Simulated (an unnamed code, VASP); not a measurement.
**Pb (Pb(100) film of 3 layers): VASP beside the unnamed code**

One calculation is typed for both programs; each brings its own data sets. How far apart do they land? Of the first pair: The structure shown is the start of the unnamed-code relaxation below; VASP solves that cell, so the two are compared at the walk's first step.

Calculated with the unnamed code; plane waves, with VASP 6.6.1 beside it; single point at PBE and zone-centre phonons at PBE.

## 1. The starting structure

The cell holds 3 atoms: 3 Pb. Its edges and angles: a = 3.500 Å, b = 3.500 Å, c = 33.700 Å, α = 90.0°, β = 90.0°, γ = 90.0°. It derives from Pb. Vacuum lies along c. The height across the vacuum is the one that the program set for its solve, not the one typed.

## 2. The unnamed code: relaxation, PBE

The unnamed code runs on its default PAW (the set named soft_2) files.

The two programs are compared at the cell with which this relaxation starts, whose forces are those of its first step.

Contents of input.yaml:

```yaml
crystal:
  lattice:
    - [3.50018, 0.0, 0.0]
    - [0.0, 3.50018, 0.0]
    - [0.0, 0.0, 15.95]
  atoms:
    - { symbol: Pb, position: [0.0, 0.0, 0.34482759] }
    - { symbol: Pb, position: [0.5, 0.5, 0.5] }
    - { symbol: Pb, position: [0.0, 0.0, 0.65517241] }
  periodic: [true, true, false]
kpoints:
  mp_grid: { grid: [8, 8, 1] }
hamiltonian:
  xc: pbe
scf:
  occupations: { method: gaussian, width: 0.1 }
output:
  forces: true
  stress: true
  eigenvalues: true
  write_density: true
  write_potential: true
  elf: true
  volumetric_format: npy
relax:
  adjacent_minimum: "off"
  f_tol: 0.005
  max_steps: 80
  cell: { stress_2d_tol: 0.02 }
```

Started as:

```console
dft run input.yaml --threads 4 --pin off --max-ram 16384MiB --backend cpu --events-out ev --progress --plain --runs-dir out
```

Numbers of over 12 decimals in the logs are rounded to 6 here.

Log:

```text
Warning: crystal.periodic: the lattice vector that does not repeat stood 0.000° off the slab's normal, 15.950 Å along it as the deck builds it. The run solves the slab on a vector along the normal, 33.700 Å long, with every atom where it was (on the deck's vector they left 11.00 Å outside them, and the widest stretch free of ions among them is 2.47 Å). A fractional position that the run reports is one of the run's ce [...]
crystal.periodic: the lattice vector that does not repeat stood 0.000° off the slab's normal, 15.950 Å along it as the deck builds it. The run solves the slab on a vector along the normal, 33.700 Å long, with every atom where it was (on the deck's vector they left 11.00 Å outside them, and the widest stretch free of ions among them is 2.47 Å). A fractional position that the run reports is one of the run's cell, which [...]
Engine: dft, aarch64-unknown-linux-gnu
Pseudopotentials: kind: paw
Pseudopotential: Pb, paw, valence charge 14, recommended cutoff 420 eV (normal), Pb.paw
Functional definition: PBE
  parameter kappa = 0.804
  parameter beta = 0.066725
  exchange = pbe_x(kappa = kappa, mu = beta*pi^2/3)
  correlation = pbe_c(beta = beta)
Crystal: 3 atoms, lattice volume = 412.867 Å³
Basis set: ecut = 420 eV, 8045 PW (Γ), exchange–correlation on 48×48×480 points (8 copies of the dense FFT grid, shifted against one another)
Bands: 26, of which v1, the nominal top of the filled ones, is band 21 counted from 1 (20 counted from 0)
Symmetry: 16 space group operations
Space group: P4/mmm (ITA 123), of the structure as read, at distance tolerance 7.4e-5 Å
k-points: 15 of 64
Non-local potential: Pb, projectors of the file, l = 0: 2, l = 1: 2, l = 2: 2, l = 3: 2
PAW form: soft (Blöchl's): semilocal exchange-correlation on the pseudo side does not see the compensation charge
PAW one-centre angular grid: Pb, 590 points (default); XC on 64 Gauss nodes
Initial density: superposition of atomic densities (neutral atoms: chi_scale 0, normalization atom), corrected by the library's trained network
Initial wavefunctions: pseudopotential atomic-orbital guess
Functional: x = pbe(κ = 0.804, μ = 0.219515), c = pbe(β = 0.066725)
SCF iter   1: F=—  HF=-35718.665559 eV  |F-HF|=—  |Δ(HF+E_count)|=         —  Δρ=6.36e-4  dr2=1.98e-3  ethr=1.77e-3  ⟨swp⟩=11.4  Hψ=2648  notcnv=0
preconditioner: auto → LDOS  [insulator: Δε(μ)=0.115 eV  Ē_g=15.867 eV  σ=0.100 eV  W_gap=0.58  n_scr=38 (ndim 8)  ℏωp=11.8 eV  f_vac=0.718  D(μ)=2.79/eV (n_scr^D=10)  ε∞_Penn≈1.6  β→1.0]
SCF iter   2: F=—  HF=-35718.668089 eV  |F-HF|=—  |Δ(HF+E_count)|=   2.53e-3  Δρ=2.71e-4  dr2=4.69e-4  ethr=4.71e-6  ⟨swp⟩=3.7  Hψ=1200  notcnv=0  defer=6
SCF iter   3: F=—  HF=-35718.668082 eV  |F-HF|=—  |Δ(HF+E_count)|=   6.83e-6  Δρ=1.72e-4  dr2=1.47e-4  ethr=1.12e-6  ⟨swp⟩=2.8  Hψ=733  notcnv=0  defer=6
SCF iter   4: F=—  HF=-35718.668050 eV  |F-HF|=—  |Δ(HF+E_count)|=   3.21e-5  Δρ=4.21e-5  dr2=7.57e-6  ethr=3.50e-7  ⟨swp⟩=2.6  Hψ=763  notcnv=0  defer=6
[...]
preconditioner: auto → LDOS  [metal: Δε(μ)=0.065 eV  Ē_g=15.889 eV  σ=0.100 eV  W_gap=0.33  n_scr=32 (ndim 8)  ℏωp=12.2 eV  f_vac=0.711  D(μ)=3.67/eV (n_scr^D=12)  β→1.0]
SCF iter   2: F=—  HF=-35718.684270 eV  |F-HF|=—  |Δ(HF+E_count)|=   1.59e-5  Δρ=3.79e-5  dr2=1.02e-5  ethr=1.06e-7  ⟨swp⟩=2.3  Hψ=717  notcnv=0
SCF iter   3: F=—  HF=-35718.684267 eV  |F-HF|=—  |Δ(HF+E_count)|=   3.78e-6  Δρ=1.83e-5  dr2=3.31e-6  ethr=2.43e-8  ⟨swp⟩=3.0  Hψ=818  notcnv=0
SCF iter   4: F=—  HF=-35718.684245 eV  |F-HF|=—  |Δ(HF+E_count)|=   2.12e-5  Δρ=4.39e-6  dr2=1.50e-7  ethr=7.89e-9  ⟨swp⟩=2.7  Hψ=755  notcnv=0
SCF iter   5: F=—  HF=-35718.684245 eV  |F-HF|=—  |Δ(HF+E_count)|=   4.35e-8  Δρ=1.79e-6  dr2=5.63e-8  ethr=3.57e-10  ⟨swp⟩=2.9  Hψ=789  notcnv=0
SCF iter   6: F=—  HF=-35718.684245 eV  |F-HF|=—  |Δ(HF+E_count)|=   6.21e-9  Δρ=7.33e-7  dr2=5.22e-9  ethr=1.34e-10  ⟨swp⟩=2.9  Hψ=766  notcnv=0
SCF iter   7: F=—  HF=-35718.684245 eV  |F-HF|=—  |Δ(HF+E_count)|=   2.66e-9  Δρ=2.53e-7  dr2=1.56e-9  ethr=3.65e-12  ⟨swp⟩=14.4  Hψ=3474  notcnv=0
SCF iter   8: F=-35718.684245 eV  HF=-35718.684245 eV  |F-HF|=3.78e-10  |Δ(HF+E_count)|=   2.60e-9  Δρ=7.63e-8  dr2=8.24e-11  ethr=3.65e-12  ⟨swp⟩=10.5  Hψ=2740  notcnv=0
SCF 6 converged in 8 iterations: F = -35718.684245 eV  dr2 = 8.24e-11
relax step   6: F+E_penalty+E_count = -35718.68424543 eV  Δ(F+E_penalty+E_count) = -1.162e-4 eV  max|allowed force component| = 6.698e-4 eV/Å  Δτ_max = 0.0078 Å  P = -0.008 N/m  Ω = 391.079 Å³  energy of the carried Pulay correction = +7.167e-4 eV  fix = [c, alpha, beta]  reactions: c +0.000 N/m  (8 SCF iters, dr2 threshold 1.53e-9 eV, accepted)
Initial wavefunctions: pseudopotential atomic-orbital guess (no wavefunctions were taken with the density)
iter 1 solved again at ethr=2.65e-7 eV; its pass at ethr=3.10e-3 eV (dr2=1.11e-4 eV) is discarded
SCF iter   1: F=—  HF=-35718.683624 eV  |F-HF|=—  |Δ(HF+E_count)|=         —  Δρ=3.81e-5  dr2=1.05e-6  ethr=2.65e-7  ⟨swp⟩=5.2  Hψ=4294  notcnv=0
preconditioner: auto → LDOS  [metal: Δε(μ)=0.067 eV  Ē_g=15.891 eV  σ=0.100 eV  W_gap=0.33  n_scr=32 (ndim 8)  ℏωp=12.2 eV  f_vac=0.711  D(μ)=3.67/eV (n_scr^D=12)  β→1.0]
SCF iter   2: F=—  HF=-35718.683592 eV  |F-HF|=—  |Δ(HF+E_count)|=   3.19e-5  Δρ=9.04e-6  dr2=2.42e-7  ethr=2.49e-9  ⟨swp⟩=3.3  Hψ=953  notcnv=0
SCF iter   3: F=—  HF=-35718.683592 eV  |F-HF|=—  |Δ(HF+E_count)|=   9.71e-8  Δρ=2.70e-6  dr2=2.06e-8  ethr=5.77e-10  ⟨swp⟩=2.6  Hψ=868  notcnv=0
SCF iter   4: F=—  HF=-35718.683592 eV  |F-HF|=—  |Δ(HF+E_count)|=   1.46e-9  Δρ=4.78e-7  dr2=5.17e-10  ethr=4.89e-11  ⟨swp⟩=2.8  Hψ=800  notcnv=0
SCF iter   5: F=—  HF=-35718.683592 eV  |F-HF|=—  |Δ(HF+E_count)|=   1.30e-9  Δρ=1.43e-7  dr2=1.55e-10  ethr=1.23e-12  ⟨swp⟩=3.5  Hψ=1011  notcnv=0
SCF iter   6: F=—  HF=-35718.683592 eV  |F-HF|=—  |Δ(HF+E_count)|=  3.93e-10  Δρ=2.77e-8  dr2=3.97e-12  ethr=1.00e-12  ⟨swp⟩=2.5  Hψ=692  notcnv=0
SCF iter   7: F=-35718.683592 eV  HF=-35718.683592 eV  |F-HF|=4.37e-11  |Δ(HF+E_count)|=  1.02e-10  Δρ=8.44e-9  dr2=6.90e-13  ethr=1.00e-12  ⟨swp⟩=13.1  Hψ=2820  notcnv=0
SCF 7 converged in 7 iterations: F = -35718.683592 eV  dr2 = 6.90e-13
relax step   7: F+E_penalty+E_count = -35718.68359167 eV  Δ(F+E_penalty+E_count) = +6.538e-4 eV  max|allowed force component| = 6.608e-4 eV/Å  Δτ_max = 0.0000 Å  P = -0.011 N/m  Ω = 391.079 Å³  fix = [c, alpha, beta]  reactions: c +0.000 N/m  stress off target by 1.15e-2 N/m on what of the cell is left free  SCF on the basis re-selected at this cell (its energy is not comparable with the rows above)  (7 SCF iters)
basis re-selected at this cell: Δ(F+E_penalty+E_count) = +6.538e-4 eV, ΔP = -0.004 N/m vs the last step (what re-selecting the basis moved, of the pressure what is left beyond the Pulay correction that the steps carried, after the strain that the cell walked since its last selection, with what the two solves' SCF thresholds leave and, on support functions, any second-order correction that the steps lacked; it is no m [...]
WARN: The output density's exchange-correlation potential varies sharply where the density is thin. Do not read a vacuum level from v_tot or v_xc, or from such a field of the output density. On a cell that repeats whose density bears no net charge and no dipole along the vacuum's axis use v_es (v_loc + v_h of the components); under efield.dipole_correction with no amplitude use v_es + v_field, which holds any externa [...]
SCF converged after 7 iterations
Free energy (F): -35718.683592 eV
Harris-Foulkes:  -35718.683592 eV  (|F-HF|=4.37e-11)
Internal energy: -35718.665235 eV  (E = F + TS)
E sigma→0 (E₀):  -35718.674413 eV
Entropy (-TS):   -0.018357 eV (-6.119 meV/atom)
Fermi energy:    -3.831641 eV
--- Per-component energies (eV) ---
  E_band       = -725.341681
  E_kinetic    = 865.007136
  E_local      = -84499.122625  (includes V_loc(G=0)·N_el)
  E_nonlocal   = 1048.537323
  E_hartree    = 41629.997883
  E_xc         = -660.902268
  E_vxc        = -395.488367  (∫ρ·V_xc dr)
  E_paw        = -31216.687111  (= ΣΔE_a)
  E_vpaw       = -1004.271275  (= ΣTr[D̂ρ^β])
  E_aug_tail   = 0.000148  (compensation charges beyond the density's cutoff)
  E_ewald      = 37114.504278
  E_smearing   = -0.018357  (= −TS)
  E_closure    = -0.000000  (closes the sum)
  Σ components = -35718.683592   (vs F -35718.683592, Δ=0.00e0)
--- Forces (eV/Å), atoms counted from 1 ---
  atom   1  Pb     0.00000000     0.00000000    -0.00066083
  atom   2  Pb     0.00000000     0.00000000     0.00000000
  atom   3  Pb     0.00000000     0.00000000     0.00066083
  max |Σ_I F_I| component: 1.08e-19 eV/Å
--- 2D stress c σ (N/m, compression-positive) ---
       -0.011491       0.000000       0.000000
        0.000000      -0.011491       0.000000
        0.000000       0.000000       0.000000
  P = ½ c Tr σ = -0.0115 N/m
--- Band table (eV; the first three rows and the last of 15) ---
  k-point 0: bands = [... 17 lower, -11.9898, -6.3655, -3.7682, -1.1168 (-1.1174°), -0.4557 (-0.4557°), -0.4557 (-0.4557°), -0.2414 (-0.2678°), 0.3133, ... 1 higher]
  k-point 1: bands = [... 17 lower, -11.8510, -6.1468, -3.8611, -1.9823, -1.6346 (-1.6346°), -0.4200 (-0.4233°), -0.2165 (-0.2165°), -0.0820, ... 1 higher]
  k-point 2: bands = [... 17 lower, -11.5042, -5.6274, -5.2367, -3.8348, -2.8257, -1.7141, -0.1257 (-0.1266°), 0.4693, ... 1 higher]
  k-point 14: bands = [... 17 lower, -9.9530, -6.2389, -6.2389, -4.8423, -4.8423, -3.0926, -3.0926, -2.5377, ... 1 higher]
  ° read free of the cell's end (the report's vacuum.weakly_bound_levels)
--- Relaxed structure (6 steps of the walk, 6 accepted, 1 SCFs on fresh bases) ---
  F+E_penalty+E_count = -35718.68359167 eV   max|allowed force component| = 6.608e-4 eV/Å   (the final SCF, on the basis selected at the relaxed cell)
  cell:  # Å, volume = 391.0791 Å³
    - [3.406570, 0, 0.0]
    - [0, 3.406570, 0.0]
    - [0.0, 0.0, 33.700000]
  atoms:
    - { symbol: Pb, position: [0, 0, 0.159342] }
    - { symbol: Pb, position: [0.5, 0.5, 0.236647] }
    - { symbol: Pb, position: [0, 0, 0.313952] }
```

It took 27 s on 4 threads of Arm Neoverse V1, shared host; peak memory 0.73 GiB.

Reading the cycles: dr2 is the Hartree energy of the density residual (eV), the measure of convergence; HF is the Harris–Foulkes estimate of the energy, which meets the free energy F at convergence.

## 3. VASP: single point, PBE, start cell, pair 1

The same cell, functional, mesh and smearing now go to VASP, with its own data sets.

Lines of VASP's logs that name or quote its potential files are left out.

Contents of INCAR:

```
SYSTEM = Pb
PREC = Accurate
ENCUT = 400
EDIFF = 1E-06
NELM = 120
ISMEAR = 0
SIGMA = 0.1
LREAL = .FALSE.
ALGO = Normal
GGA = PE
NBANDS = 27
LORBIT = 11
LWAVE = .FALSE.
LCHARG = .FALSE.
ISIF = 2
LDIPOL = .TRUE.
IDIPOL = 3
DIPOL = 0.5 0.5 0.237
LVHAR = .TRUE.
LASPH = .TRUE.
GGA_COMPAT = .FALSE.
NELMDL = -8
KPAR = 2
```

Contents of POSCAR:

```
Pb
1.0
    3.5001800000      0.0000000000      0.0000000000
    0.0000000000      3.5001800000      0.0000000000
    0.0000000000      0.0000000000     33.7000000000
Pb
3
Direct
    0.0000000000      0.0000000000      0.1632047478
    0.5000000000      0.5000000000      0.2366468843
    0.0000000000      0.0000000000      0.3100890208
```

Contents of KPOINTS:

```
Automatic mesh
0
Gamma
8 8 1
0 0 0
```

The projector-augmented-wave data sets are Pb_d (PBE family, release 64).

Started as:

```console
mpirun -np 2 vasp_std
```

Log:

```text
[banner, memory and clock lines left out]
running    2 mpi-ranks, on    1 nodes
 distrk:  each k-point on    1 cores,    2 groups
 distr:  one band on    1 cores,    1 groups

 POSCAR found type information on POSCAR Pb
 POSCAR found :  1 types and       3 ions
 LDA part: xc-table for (Slater+PW92), standard interpolation
 POSCAR, INCAR and KPOINTS ok, starting setup
 FFT: planning ... GRIDC
 FFT: planning ... GRID_SOFT
 FFT: planning ... GRID
 WAVECAR not read
 entering main loop
       N       E                     dE             d eps       ncg     rms          rms(c)
DAV:   1     0.376994697466E+03    0.37699E+03   -0.16129E+04  1066   0.101E+03
DAV:   2     0.190480096858E+02   -0.35795E+03   -0.35516E+03   921   0.365E+02
DAV:   3    -0.921027966527E+01   -0.28258E+02   -0.28122E+02   969   0.138E+02
DAV:   4    -0.102184244232E+02   -0.10081E+01   -0.10069E+01   969   0.372E+01
DAV:   5    -0.102513606895E+02   -0.32936E-01   -0.32934E-01  1173   0.487E+00
DAV:   6    -0.102521760037E+02   -0.81531E-03   -0.81531E-03  1097   0.781E-01
DAV:   7    -0.102521918931E+02   -0.15889E-04   -0.15889E-04  1298   0.861E-02
DAV:   8    -0.102521921808E+02   -0.28773E-06   -0.28749E-06   852   0.113E-02    0.107E+00
DAV:   9    -0.101507172898E+02    0.10147E+00   -0.22511E-01  1031   0.675E+00    0.600E-01
DAV:  10    -0.101304554618E+02    0.20262E-01   -0.10158E-01   942   0.300E+00    0.291E-01
DAV:  11    -0.101266814032E+02    0.37741E-02   -0.58259E-03  1041   0.813E-01    0.155E-01
DAV:  12    -0.101236714413E+02    0.30100E-02   -0.51353E-03  1022   0.450E-01    0.532E-02
DAV:  13    -0.101236362241E+02    0.35217E-04   -0.34321E-04   964   0.214E-01    0.342E-02
DAV:  14    -0.101233889368E+02    0.24729E-03   -0.45933E-04  1004   0.223E-01    0.156E-02
DAV:  15    -0.101235315327E+02   -0.14260E-03   -0.60497E-05   952   0.486E-02    0.104E-02
DAV:  16    -0.101236890867E+02   -0.15755E-03   -0.69353E-05   793   0.350E-02    0.446E-03
DAV:  17    -0.101237744703E+02   -0.85384E-04   -0.41889E-06   658   0.257E-02    0.298E-03
DAV:  18    -0.101239079225E+02   -0.13345E-03   -0.11805E-05   582   0.159E-02    0.142E-03
DAV:  19    -0.101239333323E+02   -0.25410E-04   -0.13879E-06   650   0.183E-02    0.887E-04
DAV:  20    -0.101239572060E+02   -0.23874E-04   -0.99516E-07   575   0.935E-03    0.561E-04
DAV:  21    -0.101239626684E+02   -0.54623E-05   -0.28139E-07   602   0.506E-03    0.260E-04
DAV:  22    -0.101239670131E+02   -0.43447E-05   -0.14795E-07   534   0.358E-03    0.377E-04
DAV:  23    -0.101239687633E+02   -0.17502E-05   -0.10242E-07   570   0.389E-03    0.232E-04
DAV:  24    -0.101239691520E+02   -0.38870E-06   -0.28856E-08   543   0.214E-03
   1 F= -.10123969E+02 E0= -.10117155E+02  d E =-.136283E-01
```

Parts of OUTCAR (step 3):

```text
ion  position               nearest neighbor table
   1  0.000  0.000  0.163-   2 3.50   2 3.50   2 3.50   2 3.50
   2  0.500  0.500  0.237-   1 3.50   3 3.50   1 3.50   3 3.50   1 3.50   3 3.50   1 3.50   3 3.50

  LATTYP: Found a simple tetragonal cell.
 ALAT       =     3.5001800000
 C/A-ratio  =     9.6280762704

 Subroutine GETGRP returns: Found 16 space group operations
 (whereof  8 operations were pure point group operations)

The static configuration has the point symmetry C_4v.
 The point group associated with its full space group is D_4h.

 Found     15 irreducible k-points:

   k-points           NKPTS =     15   k-points in BZ     NKDIM =     15   number of bands    NBANDS=     27

   dimension x,y,z NGX =    24 NGY =   24 NGZ =  224
   dimension x,y,z NGXF=    48 NGYF=   48 NGZF=  448

   ENCUT  =  400.0 eV  29.40 Ry    5.42 a.u.   5.71  5.71 54.96*2*pi/ulx,y,z

   NELECT =      42.0000    total number of electrons

 k-points in reciprocal lattice and weights: Automatic mesh
   0.00000000  0.00000000  0.00000000       0.016
   0.12500000  0.00000000  0.00000000       0.062
   0.25000000  0.00000000  0.00000000       0.062
   0.37500000  0.00000000  0.00000000       0.062
   0.50000000  0.00000000  0.00000000       0.031
   0.12500000  0.12500000  0.00000000       0.062
   0.25000000  0.12500000  0.00000000       0.125
   0.37500000  0.12500000  0.00000000       0.125
   0.50000000  0.12500000  0.00000000       0.062
[...]
0.50000000  0.37500000  0.00000000       0.062
   0.50000000  0.50000000  0.00000000       0.016

 dipolmoment           0.000000      0.000000      0.000000 electrons x Angstroem

 average (electrostatic) potential at core
       1 -98.8720       2 -98.7150       3 -98.8720

 E-fermi :  -1.3351

 k-point     1 :       0.0000    0.0000    0.0000
  band No.  band energies     occupation
    ...
     15     -18.0565      2.00000
     16     -12.5164      2.00000
     17     -11.1233      2.00000
     18      -9.1344      2.00000
     19      -3.5777      2.00000
     20      -1.0345      0.00002
     21       1.3876      0.00000
     22       1.3876      0.00000
     23       1.4665      0.00000
     24       2.1800      0.00000
    ...

 k-point     2 :       0.1250    0.0000    0.0000
  band No.  band energies     occupation
    ...
     16     -12.3181      2.00000
     17     -10.9443      2.00000
     18      -9.0258      2.00000
     19      -3.3817      2.00000
     20      -1.3975      1.62283
     21       0.3309      0.00000
     22       0.6101      0.00000
     23       1.6114      0.00000
     24       2.0521      0.00000
     25       2.3353      0.00000
    ...

 k-point     3 :       0.2500    0.0000    0.0000
  band No.  band energies     occupation
    ...
     17     -10.4327      2.00000
     18      -8.7912      2.00000
     19      -2.9959      2.00000
     20      -2.9923      2.00000
     21      -1.4535      1.90598
     22      -0.1828      0.00000
     23       0.9363      0.00000
     24       2.2557      0.00000
     25       2.4815      0.00000
     26       3.0319      0.00000
    ...

  Total       -0.4492899     -0.4492899      0.0283360      0.0000000      0.0000000      0.0000000
  in kB       -1.7435185     -1.7435185      0.1099609      0.0000000      0.0000000      0.0000000
  external PRESSURE =      -1.1256920 kB  Pullay stress =       0.0000000 kB

  energy-cutoff  :      400.00
  volume of cell :      412.87
      direct lattice vectors                 reciprocal lattice vectors
     3.500180000  0.000000000  0.000000000     0.285699593  0.000000000  0.000000000
     0.000000000  3.500180000  0.000000000     0.000000000  0.285699593  0.000000000
     0.000000000  0.000000000 33.700000000     0.000000000  0.000000000  0.029673591

 POSITION                                       TOTAL-FORCE (eV/Angst)
 -----------------------------------------------------------------------------------
      0.00000      0.00000      5.50000         0.000000      0.000000     -0.017262
      1.75009      1.75009      7.97500        -0.000000     -0.000000     -0.000000
      0.00000      0.00000     10.45000        -0.000000      0.000000      0.017262
 -----------------------------------------------------------------------------------
    total drift:                                0.000000      0.000000      0.000019

  FREE ENERGIE OF THE ION-ELECTRON SYSTEM (eV)
  ---------------------------------------------------
  free  energy   TOTEN  =       -10.1239691520 eV

  energy  without entropy=      -10.1103408185  energy(sigma->0) =      -10.11715499

 vacuum level on the upper side and lower side of the slab         2.436         2.436

 total charge
# of ion       s       p       d       tot
------------------------------------------
    1        1.396   0.716   9.802  11.914
    2        1.418   0.741   9.808  11.967
    3        1.396   0.716   9.802  11.914
--------------------------------------------------
tot          4.210   2.172  29.411  35.794

[... 3 further parts left out ...]
```

The run ends at a pressure of -0.11 GPa, with forces up to 0.017 eV/Å.

## 4. Differences

Known differences besides the potentials themselves: the unnamed code cuts the interaction across the vacuum, VASP repeats the sheet with a dipole correction; the cutoff is 420 eV in the unnamed code and 400 eV in VASP. Total energies have different zeros and are not compared.

With vacuum in the cell, a pressure given here is an average over mostly empty space and none of the material.

(Part 1 of 2 ends here.)

[Lines on the potential files, build, host, timing and source positions are cut from VASP's logs without a mark.]

[Logs are printed without paths, hosts, clocks, repeated set-up lines and the standing remarks that a program may print on its own settings, such as how far it seeks lower states.]

[Hosts, paths, dates, database ids (printed as entryN), source tags and the programs' standing remarks are cut or masked in the printed files.]
